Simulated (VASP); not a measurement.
Crystal: SiB5.

```
CELL_PARAMETERS angstrom
4.32284 0.00000 0.00000
-2.16142 3.74369 0.00000
0.00000 0.00000 3.58270
ATOMIC_POSITIONS crystal
Si 0.00000 0.00000 0.00000
B 0.50000 0.00000 0.50000
B 0.50000 0.50000 0.50000
B 0.00000 0.50000 0.50000
B 0.33333 0.66667 0.00000
B 0.66667 0.33333 0.00000
```

The cell was generated, and may not be a known phase.

```yaml
Program: VASP 6.6.1
Task: relaxation of cell and atoms
Functional: PBE
Potentials_or_basis: VASP PAW PBE potentials, release 64 (Si, B)
Cutoff: 500 eV
k_mesh: 4 × 4 × 5
Occupations: gaussian, width 0.2 eV
Spin: no spin polarisation
```

At the start: pressure -27.1 GPa; volume 9.66 Å³/atom.

Question: Where does the relaxation end?

Answer: Over 17 steps the energy falls by 425.6 meV/atom and the volume is 7.74 Å³/atom (-19.9 %); space group P6/mmm (No. 191, to 0.1 Å) before and after.

The path:
| step | energy change (eV) | largest force (eV/Å) | pressure (GPa) | volume (Å³) |
| --- | --- | --- | --- | --- |
| 1 | 0.0000 | 0.0000 | -27.07 | 57.98 |
| 2 | -1.4667 | 0.0000 | -4.40 | 45.33 |
| 3 | -1.4879 | 0.0000 | 0.89 | 43.99 |
| 4 | -1.6315 | 0.0000 | 2.91 | 43.67 |
| 5 | -1.7828 | 0.0000 | 7.64 | 43.24 |
| 6 | -2.1987 | 0.0000 | 17.60 | 42.22 |
| 7 | -0.7086 | 0.0000 | 51.65 | 39.46 |
| 8 | -2.2159 | 0.0000 | 20.50 | 41.93 |
| 9 | -2.2014 | 0.0000 | 23.53 | 41.65 |
| 10 | -2.2136 | 0.0000 | 22.01 | 41.78 |
| 11 | -2.2397 | 0.0000 | 21.70 | 41.92 |
| 12 | -2.2974 | 0.0000 | 21.08 | 42.34 |
| 13 | -2.1556 | 0.0000 | 20.56 | 43.10 |
| 14 | -2.3007 | 0.0000 | 20.89 | 42.47 |
| 15 | -2.3496 | 0.0000 | 18.50 | 42.85 |
| 16 | -2.4634 | 0.0000 | 11.82 | 44.03 |
| 17 | -2.5537 | 0.0000 | 0.39 | 46.46 |

Final structure:
```
Si B
1.0
     4.39598    0.00000    0.00000
    -2.19799    3.80703    0.00000
     0.00000    0.00000    2.77593
Si B
1 5
Cartesian
  0.0000 0.0000 0.0000
  2.1980 0.0000 1.3880
  1.0990 1.9035 1.3880
  -1.0990 1.9035 1.3880
  0.0000 2.5380 0.0000
  2.1980 1.2690 0.0000
```

Caveat: the k points lie up to 0.45 Å⁻¹ apart in the final cell; the volume moved by over 15 % at a fixed basis, so the end points are rough; the highest band isn't always empty, so the run may have too few bands.

Run time: the PBE cell relaxation behind this (6 atoms in its input) took 2.1 min of wall time on one MPI rank of Intel Xeon 8481C. Command: `mpirun -np 1 vasp_std > vasp.out`. The host was shared with other jobs, which can slow a run.

A second look at the settings:

There is a warning in the output of the VASP run above:

```
Your highest band is occupied at some k-points! Unless you are
performing a calculation for an insulator or semiconductor, without
unoccupied bands, you have included TOO FEW BANDS!! Please increase
the parameter NBANDS in file INCAR to ensure that the highest band
is unoccupied at all k-points. It is always recommended to include
a few unoccupied bands to accelerate the convergence of
molecular-dynamics runs (even for insulators or semiconductors),
since the presence of unoccupied bands improves wavefunction
prediction and helps to suppress 'band-crossings'.
```

With 13 bands the highest one wasn't always empty. A run without an empty band can't tell whether further states should be occupied, and if they should, its results are off.

The run was repeated with this line in the INCAR, all else as before:

```
NBANDS = 19
```

The warning no longer appears.

|  | first run | second run |
| --- | --- | --- |
| energy per atom, σ → 0 (eV) | -5.2672 | -5.2705 |
| relaxed volume per atom (Å³) | 7.74 | 7.76 |
| relaxed length of the first cell vector (Å) | 4.396 | 4.396 |
| relaxed length of the third cell vector (Å) | 2.776 | 2.782 |

With the change the energy per atom falls by 0.0033 eV. As far as this setting goes, the second run's values are the better ones. But the second run ends far from its input cell, whose plane waves it kept, so it should be relaxed again from there. The other settings and the input cell are as before, and weren't tested.

Both runs used VASP 6.6.1, the later one in a build with local bug fixes that don't change this comparison. The second took 68 s on one core of an Intel Xeon 6975P-C, on a shared host.
